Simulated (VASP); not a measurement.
# GW on CdS (Greenockite), part 3 of 3

Aim: the quasiparticle gap of CdS (Greenockite), and what it costs to get it. The cell is of the wurtzite type, one of the forms listed for this formula. The start is a cell from a database of measured crystal structures.

VASP 6.6.1, plane waves and PAW; the level of theory is named at each step.

So far, quasiparticle gap on the mesh (eV): step 4 (G0W0, ENCUTGW 80, bands in the sums 164) 1.71; step 6 (G0W0, ENCUTGW 120, bands in the sums 300) 1.76.

The database entry behind the starting cell differs from later determinations by our own check (about 0.35 % long), so it need not match the best structure at ambient conditions.

### Step 8. G0W0, ENCUTGW 160, bands in the sums 464

This step: G0W0 on LDA; plane waves and PAW (Cd_GW, S_GW) (VASP 6.6.1).

ENCUTGW rises to 160 eV and the bands with it, to about the number of plane waves under that cutoff.

Input file INCAR:

```
SYSTEM = CdS
PREC = Accurate
ENCUT = 300
ISMEAR = 0
SIGMA = 0.01
LREAL = .FALSE.
GGA = CA
NBANDS = 464
ALGO = EVGW0
NELMGW = 1
ENCUTGW = 160
NOMEGA = 48
PRECFOCK = Fast
NBANDSGW = 28
LWAVE = .FALSE.
LCHARG = .FALSE.
```

Input file POSCAR:

```
CdS
1.0
    4.1500000000      0.0000000000      0.0000000000
   -2.0750000000      3.5940054257      0.0000000000
    0.0000000000      0.0000000000      6.7370000000
Cd S
2 2
Direct
    0.6666666667      0.3333333333      0.4990251040
    0.3333333333      0.6666666667      0.9990251040
    0.6666666667      0.3333333333      0.8759748960
    0.3333333333      0.6666666667      0.3759748960
```

Input file KPOINTS:

```
Automatic mesh
0
Gamma
3 3 2
0 0 0
```

PAW data sets: Cd_GW and S_GW (LDA family, release 64).

Launch:

```sh
$ mpirun -np 4 vasp_std
```

What it wrote:

```text
[banner, memory and clock lines left out]
running    4 mpi-ranks, on    1 nodes
[...]
|                                                                             |
|           W    W    AA    RRRRR   N    N  II  N    N   GGGG   !!!           |
|           W    W   A  A   R    R  NN   N  II  NN   N  G    G  !!!           |
|           W    W  A    A  R    R  N N  N  II  N N  N  G       !!!           |
|           W WW W  AAAAAA  RRRRR   N  N N  II  N  N N  G  GGG   !            |
|           WW  WW  A    A  R   R   N   NN  II  N   NN  G    G                |
|           W    W  A    A  R    R  N    N  II  N    N   GGGG   !!!           |
|                                                                             |
|     The default for ENCUTGWSOFT is different in this version of VASP.       |
|     please manually set ENCUTGWSOFT =160 in the INCAR file.                 |
|                                                                             |

 LDA part: xc-table for (Slater(with rela. corr.)+CA(PZ))
[...]
total number of BLAS operations        763.00 Gflops
NQ=   2    0.3333    0.0000    0.0000,
|.........|.........|.........|.........|.........|.........|.........|.........
 performed       1200000 updates of chi_q(r,r)
 total number of BLAS operations       2055.14 Gflops
NQ=   3    0.3333    0.3333    0.0000,
|.........|.........|.........|.........|.........|.........|.........|.........
 performed       1748000 updates of chi_q(r,r)
 total number of BLAS operations       2992.33 Gflops
NQ=   4    0.0000    0.0000    0.5000,
|.........|.........|.........|.........|.........|.........|.........|.........
 performed       2192000 updates of chi_q(r,r)
 total number of BLAS operations       3819.24 Gflops
NQ=   5    0.3333    0.0000    0.5000,
|.........|.........|.........|.........|.........|.........|.........|.........
 performed       2948000 updates of chi_q(r,r)
 total number of BLAS operations       5078.03 Gflops
NQ=   6    0.3333    0.3333    0.5000,
|.........|.........|.........|.........|.........|.........|.........|.........
 performed       3496000 updates of chi_q(r,r)
 total number of BLAS operations       5967.17 Gflops
 resolving degeneracies of screened two electron integrals

 calculate QP shifts <psi_nk| G(iteration)W_0 |psi_nk>: iteration 1
 entering main loop
[key lines of the parts left out:]
E-fermi :   2.7986
```

Run time: 2.9 min. Hardware: 4 MPI ranks of AMD EPYC 7R43, shared host; peak memory 1.5 GiB.

Parts of OUTCAR (step 8):

```text
 QP shifts <psi_nk| G(iteration)W_0 |psi_nk>: iteration 1
 for sc-GW calculations column KS-energies equals QP-energies in previous step
 and V_xc(KS)=  KS-energies - (<T + V_ion + V_H > + <T+V_H+V_ion>^1  + <V_x>^1)
 k-point   1 :       0.0000    0.0000    0.0000
  band No.  KS-energies  QP-energies   sigma(KS)   V_xc(KS)     V^pw_x(r,r')   Z            occupation Imag(sigma)
    ...
     15       1.5798       0.9387     -14.1945     -13.2904     -16.4045       0.7091       2.0000       0.0146
     16       2.2986       1.7251     -14.5723     -13.7712     -16.4593       0.7159       2.0000       0.0086
     17       2.3475       1.7270     -14.7391     -13.8730     -16.7715       0.7165       2.0000       0.0153
     18       2.3475       1.7270     -14.7391     -13.8730     -16.7715       0.7165       2.0000       0.0153
     19       3.2497       3.5206     -10.0099     -10.3725      -5.9061       0.7472       0.0000      -0.1506
     20       4.8434       5.2109      -9.9406     -10.4347      -5.5534       0.7438       0.0000      -0.1446
     21       8.5838       9.0462      -9.4296     -10.0608      -4.8137       0.7327       0.0000      -0.1596
     22       8.5838       9.0462      -9.4296     -10.0608      -4.8137       0.7327       0.0000      -0.1596
    ...

[... 1 part as in an earlier step ...]

[... 2 further parts left out ...]
[key lines of the parts left out:]
E-fermi :   2.7986
```

The gap is now 1.794 eV, +31 meV against the GW run before. Spin-orbit coupling is left out.

### Step 9. Empty bands

This step: LDA; plane waves and PAW (Cd_GW, S_GW) (VASP 6.6.1).

The empty bands are made again, for the run that follows.

Input file INCAR:

```
SYSTEM = CdS
PREC = Accurate
ENCUT = 300
ISMEAR = 0
SIGMA = 0.01
LREAL = .FALSE.
GGA = CA
NBANDS = 648
ALGO = Exact
NELM = 1
LWAVE = .TRUE.
LCHARG = .FALSE.
LOPTICS = .TRUE.
NEDOS = 1000
CSHIFT = 0.1
```

POSCAR is that of step 8.

KPOINTS is that of step 8.

Launch:

```sh
$ mpirun -np 4 vasp_std
```

What it wrote:

```text
[banner, memory and clock lines left out]
running    4 mpi-ranks, on    1 nodes
[...]
LDA part: xc-table for (Slater(with rela. corr.)+CA(PZ))
 , standard interpolation
 found WAVECAR, reading the header
  number of bands has changed, file:    24 present:   648
  trying to continue reading WAVECAR, but it might fail
 POSCAR, INCAR and KPOINTS ok, starting setup
[...]
reading WAVECAR
 random initialization beyond band           24
 the WAVECAR file was read successfully
 initial charge from wavefunction
 entering main loop
       N       E                     dE             d eps       ncg     rms          rms(c)
[... 1 cycle as in an earlier step ...]
   1 F= -.14683056E+02 E0= -.14683056E+02  d E =-.443698E-43
 writing wavefunctions
 optical routines
 imaginary and real dielectric function
 recalculating local potential from charge density
 direction            1
 direction            2
 direction            3
```

Run time: 13 s. Hardware: 4 MPI ranks; peak memory 0.68 GiB; 49 s of CPU time.

Parts of OUTCAR (step 9):

```text
  Total       -1.7113588     -1.7113588     -2.1905927      0.0000000      0.0000000      0.0000000
  in kB      -27.2871567    -27.2871567    -34.9284120      0.0000000      0.0000000      0.0000000
  external PRESSURE =     -29.8342418 kB  Pullay stress =       0.0000000 kB

 POSITION                                       TOTAL-FORCE (eV/Angst)
 -----------------------------------------------------------------------------------
      2.07500      1.19800      3.36193        -0.000000      0.000000      0.049558
     -0.00000      2.39600      6.73043        -0.000000      0.000000      0.049558
      2.07500      1.19800      5.90144         0.000000      0.000000     -0.049558
     -0.00000      2.39600      2.53294         0.000000     -0.000000     -0.049558
 -----------------------------------------------------------------------------------
    total drift:                               -0.000000     -0.000000      0.000475

[... 3 parts as in an earlier step ...]

[... 2 further parts left out ...]
[key lines of the parts left out:]
E-fermi :   2.4437
```

WAVECAR now holds 648 bands for 36 electrons.

### Step 10. G0W0, ENCUTGW 200, bands in the sums 648

This step: G0W0 on LDA; plane waves and PAW (Cd_GW, S_GW) (VASP 6.6.1).

ENCUTGW rises to 200 eV and the bands with it, to about the number of plane waves under that cutoff.

Input file INCAR:

```
SYSTEM = CdS
PREC = Accurate
ENCUT = 300
ISMEAR = 0
SIGMA = 0.01
LREAL = .FALSE.
GGA = CA
NBANDS = 648
ALGO = EVGW0
NELMGW = 1
ENCUTGW = 200
NOMEGA = 48
PRECFOCK = Fast
NBANDSGW = 28
LWAVE = .FALSE.
LCHARG = .FALSE.
```

POSCAR is that of step 9.

KPOINTS is that of step 9.

Launch:

```sh
$ mpirun -np 4 vasp_std
```

What it wrote:

```text
[banner, memory and clock lines left out]
running    4 mpi-ranks, on    1 nodes
[...]
|                                                                             |
|           W    W    AA    RRRRR   N    N  II  N    N   GGGG   !!!           |
|           W    W   A  A   R    R  NN   N  II  NN   N  G    G  !!!           |
|           W    W  A    A  R    R  N N  N  II  N N  N  G       !!!           |
|           W WW W  AAAAAA  RRRRR   N  N N  II  N  N N  G  GGG   !            |
|           WW  WW  A    A  R   R   N   NN  II  N   NN  G    G                |
|           W    W  A    A  R    R  N    N  II  N    N   GGGG   !!!           |
|                                                                             |
|     The default for ENCUTGWSOFT is different in this version of VASP.       |
|     please manually set ENCUTGWSOFT =200 in the INCAR file.                 |
|                                                                             |

 LDA part: xc-table for (Slater(with rela. corr.)+CA(PZ))
[...]
total number of BLAS operations       2044.77 Gflops
NQ=   2    0.3333    0.0000    0.0000,
|.........|.........|.........|.........|.........|.........|.........|.........
 performed       1686000 updates of chi_q(r,r)
 total number of BLAS operations       5544.61 Gflops
NQ=   3    0.3333    0.3333    0.0000,
|.........|.........|.........|.........|.........|.........|.........|.........
 performed       2457000 updates of chi_q(r,r)
 total number of BLAS operations       8159.02 Gflops
NQ=   4    0.0000    0.0000    0.5000,
|.........|.........|.........|.........|.........|.........|.........|.........
 performed       3082000 updates of chi_q(r,r)
 total number of BLAS operations      10287.84 Gflops
NQ=   5    0.3333    0.0000    0.5000,
|.........|.........|.........|.........|.........|.........|.........|.........
 performed       4143000 updates of chi_q(r,r)
 total number of BLAS operations      13787.68 Gflops
NQ=   6    0.3333    0.3333    0.5000,
|.........|.........|.........|.........|.........|.........|.........|.........
 performed       4914000 updates of chi_q(r,r)
 total number of BLAS operations      16330.31 Gflops
 resolving degeneracies of screened two electron integrals

 calculate QP shifts <psi_nk| G(iteration)W_0 |psi_nk>: iteration 1
 entering main loop
[key lines of the parts left out:]
E-fermi :   2.7986
```

The job ended after 5.3 min (4 MPI ranks; peak memory 2.4 GiB; 21 min of CPU time).

From OUTCAR (step 10):

```text
 QP shifts <psi_nk| G(iteration)W_0 |psi_nk>: iteration 1
 for sc-GW calculations column KS-energies equals QP-energies in previous step
 and V_xc(KS)=  KS-energies - (<T + V_ion + V_H > + <T+V_H+V_ion>^1  + <V_x>^1)
 k-point   1 :       0.0000    0.0000    0.0000
  band No.  KS-energies  QP-energies   sigma(KS)   V_xc(KS)     V^pw_x(r,r')   Z            occupation Imag(sigma)
    ...
     15       1.5798       0.8679     -14.2937     -13.2904     -16.4045       0.7095       2.0000      -0.0291
     16       2.2986       1.6501     -14.6768     -13.7712     -16.4593       0.7161       2.0000      -0.0332
     17       2.3475       1.6505     -14.8457     -13.8730     -16.7715       0.7166       2.0000      -0.0302
     18       2.3475       1.6505     -14.8457     -13.8730     -16.7715       0.7166       2.0000      -0.0302
     19       3.2497       3.4671     -10.0814     -10.3725      -5.9061       0.7469       0.0000      -0.1780
     20       4.8434       5.1629     -10.0047     -10.4347      -5.5534       0.7429       0.0000      -0.1767
     21       8.5838       9.0116      -9.4767     -10.0608      -4.8137       0.7325       0.0000      -0.1739
     22       8.5838       9.0116      -9.4767     -10.0608      -4.8137       0.7325       0.0000      -0.1739
    ...

[... 1 part as in an earlier step ...]

[... 2 further parts left out ...]
[key lines of the parts left out:]
E-fermi :   2.7986
```

The gap is now 1.817 eV, +23 meV against the GW run before. Spin-orbit coupling is left out.

### Step 11. Summary

This step: GW series: G0W0 on LDA; plane waves and PAW (VASP 6.6.1).

No new run; the numbers come from the runs before.

Numbers from this step:

```yaml
gap_extrapolated_to_a_complete_basis: 1.861 eV
direct_gap_extrapolated_to_a_complete_basis: 1.861 eV
```

Cost is wall time times ranks on a shared host, with the step that makes the empty bands. GW runs:

| level | bands | ENCUTGW (eV) | NOMEGA | k mesh | starting gap (eV) | quasiparticle gap (eV) | direct gap (eV) | cost (core minutes) |
| --- | --- | --- | --- | --- | --- | --- | --- | --- |
| G0W0 | 164 | 80 | 48 | 3x3x2 | 0.9022 | 1.712 | 1.712 | 3.85 |
| G0W0 | 300 | 120 | 48 | 3x3x2 | 0.9022 | 1.762 | 1.762 | 7.11 |
| G0W0 | 464 | 160 | 48 | 3x3x2 | 0.9022 | 1.794 | 1.794 | 12.48 |
| G0W0 | 648 | 200 | 48 | 3x3x2 | 0.9022 | 1.817 | 1.817 | 21.93 |

### Step 12. Outcome

| Property | Result |
| --- | --- |
| G0W0 on LDA, 648 bands, ENCUTGW 200 eV, NOMEGA 48, mesh 3×3×2 | 0.902 → 1.817 eV |
| G0W0 on LDA, 164 bands, ENCUTGW 80 eV, NOMEGA 48, mesh 3×3×2 | 0.902 → 1.712 eV |
| gap at a complete basis (linear in ENCUTGW^-3/2) | 1.86 eV |

In words: G0W0 gives a quasiparticle gap of 1.817 eV on the mesh, 0.91 eV over the LDA gap on the same mesh. The steps of the series move the gap by +51, +31, +23 meV; the last costs 1.8 times the one before. The last step lies within a tolerance of 30 meV, picked for this account, and the last two together move the gap by +54 meV. Extrapolated from the last three points to a complete basis, the gap is 1.86 eV, +45 meV from the dearest run. The extrapolation removes the error of the response basis alone, at this mesh, ENCUT and data set. On a mesh this coarse the value is a test of cost more than a converged gap. In Cd_GW the d shell is in the valence without all the semicore s and p states of the same shell; those stay frozen in the core, and how far that moves the GW gap wasn't tested here. Spin-orbit coupling is left out; with Cd in the cell it can split or shift band edges, by an amount that depends on which atoms form them and isn't tested here. Not tabulated here, as repeats of values shown or as unfit to read for their mesh, reference level or band range: gaps (empty bands, relaxation); eps2 curves (empty bands); eps1 curves and static values (empty bands).

### Correction: the frequency grid was too coarse

The main run discussed here is shown in an earlier part, not in this one.

The frequency grid of the run of G0W0 on LDA for CdS with 164 bands and a gap of 1.712 eV drew no warning, which doesn't mean that it is fine enough. With NOMEGA = 48 and the range left to VASP, the grid reaches 161 eV, and near 10 eV its points lie 0.48 eV apart. A coarse grid also brings a wide broadening, because the default CSHIFT goes as OMEGAMAX/NOMEGA, and that shifts the quasiparticle levels.

The cure is more frequencies, with the end of the grid's dense part (OMEGAMAX) set by hand. CSHIFT is fixed as well, or the broadening would change with every grid. After a fresh ground state and empty bands, the GW step runs with these changes:

```diff
-NOMEGA = 48
+NOMEGA = 384
+KPAR = 2
+MAXMEM = 1400
+OMEGAMAX = 30
+CSHIFT = 0.2
```

MAXMEM only caps each rank's memory and KPAR shares the k points among the ranks. Started by `mpirun -np 8 vasp_std`, it gives these band edges in OUTCAR:

```text
 k-point   1 :       0.0000    0.0000    0.0000
  band No.  KS-energies  QP-energies   sigma(KS)   V_xc(KS)     V^pw_x(r,r')   Z            occupation Imag(sigma)
    ...
     18       2.3475       2.1095     -14.2085     -13.8730     -16.7715       0.7094       2.0000       0.0586
     19       3.2497       3.7838      -9.6457     -10.3725      -5.9061       0.7350       0.0000      -0.0594
```

The series that tests it:

| run | NOMEGA | OMEGAMAX (eV) | CSHIFT (eV) | spacing near 10 eV (eV) | gap (eV) | wall time |
| --- | --- | --- | --- | --- | --- | --- |
| first run | 48 | default | default | 0.48 | 1.712 | 47 s |
| the same again | 48 | default | default | 0.48 | 1.712 | 23 s |
| test | 192 | 30 | 0.4 | 0.29 | 1.739 | 27 s |
| test | 192 | 30 | 0.2 | 0.29 | 1.674 | 26 s |
| rerun | 384 | 30 | 0.2 | 0.14 | 1.674 | 33 s |
| test | 384 | 30 | 0.1 | 0.14 | 1.659 | 34 s |

Doubling the grid from 192 to 384 points moves the gap by 1 meV. Halving the broadening from 0.4 to 0.2 eV moves it by 66 meV, and halving it again by 15 meV. The rerun is thus converged in the frequency integration to about 0.04 eV. Differences are taken before rounding. The first run was on 4 MPI ranks of AMD EPYC 7R43 (Zen 3), shared host. The new runs used another build of VASP 6.6.1, on 8 MPI ranks of AMD EPYC (Zen 4) in a virtual machine, shared host.

Each of these GW runs was repeated in this way:

| run | first gap (eV) | rerun (eV) | change (eV) | NOMEGA | last doubling (eV) | wall time, on various hosts |
| --- | --- | --- | --- | --- | --- | --- |
| G0W0 on LDA, 164 bands, ENCUTGW 80 eV | 1.712 | 1.674 | -0.037 | 48 → 384 | +0.001 | 47 s (4 ranks) → 33 s (8 ranks) |
| G0W0 on LDA, 300 bands, ENCUTGW 120 eV | 1.762 | 1.729 | -0.034 | 48 → 384 | -0.002 | 95 s (4 ranks) → 2.2 min (6 ranks) |
| G0W0 on LDA, 464 bands, ENCUTGW 160 eV (step 8) | 1.794 | 1.762 | -0.032 | 48 → 384 | -0.004 | 2.9 min (4 ranks) → 8.2 min (16 ranks) |
| G0W0 on LDA, 648 bands, ENCUTGW 200 eV (step 10) | 1.817 | 1.782 | -0.034 | 48 → 384 | -0.005 | 5.3 min (4 ranks) → 7.4 min (27 ranks) |

The coarse grids put every gap too high, by 0.03 to 0.04 eV. The reruns' values replace them. Differences between these gaps change by up to 0.005 eV. The gap extrapolated in ENCUTGW^(-3/2) (from 3 runs) becomes 1.828 eV in place of 1.861 eV. Anything else that rests on VASP's first quasiparticle levels still carries the first grid's error. The reruns keep the bands, response cutoff and k mesh of the first, so they say nothing about convergence in those.

[Lines on the potential files, build, host, timing and source positions are cut from VASP's logs without a mark.]

[Logs are printed without paths, hosts, clocks, repeated set-up lines and the standing remarks that a program may print on its own settings, such as how far it seeks lower states.]

[Hosts, paths, dates, database ids (printed as entryN), source tags and the programs' standing remarks are cut or masked in the printed files.]

[Pressures printed for these runs are not shown converged in the cutoff: they can be off by several GPa and have the wrong sign.]

[In band tables of VASP the shares of atoms and orbitals are scaled to a sum of 1 inside the atoms' spheres.]
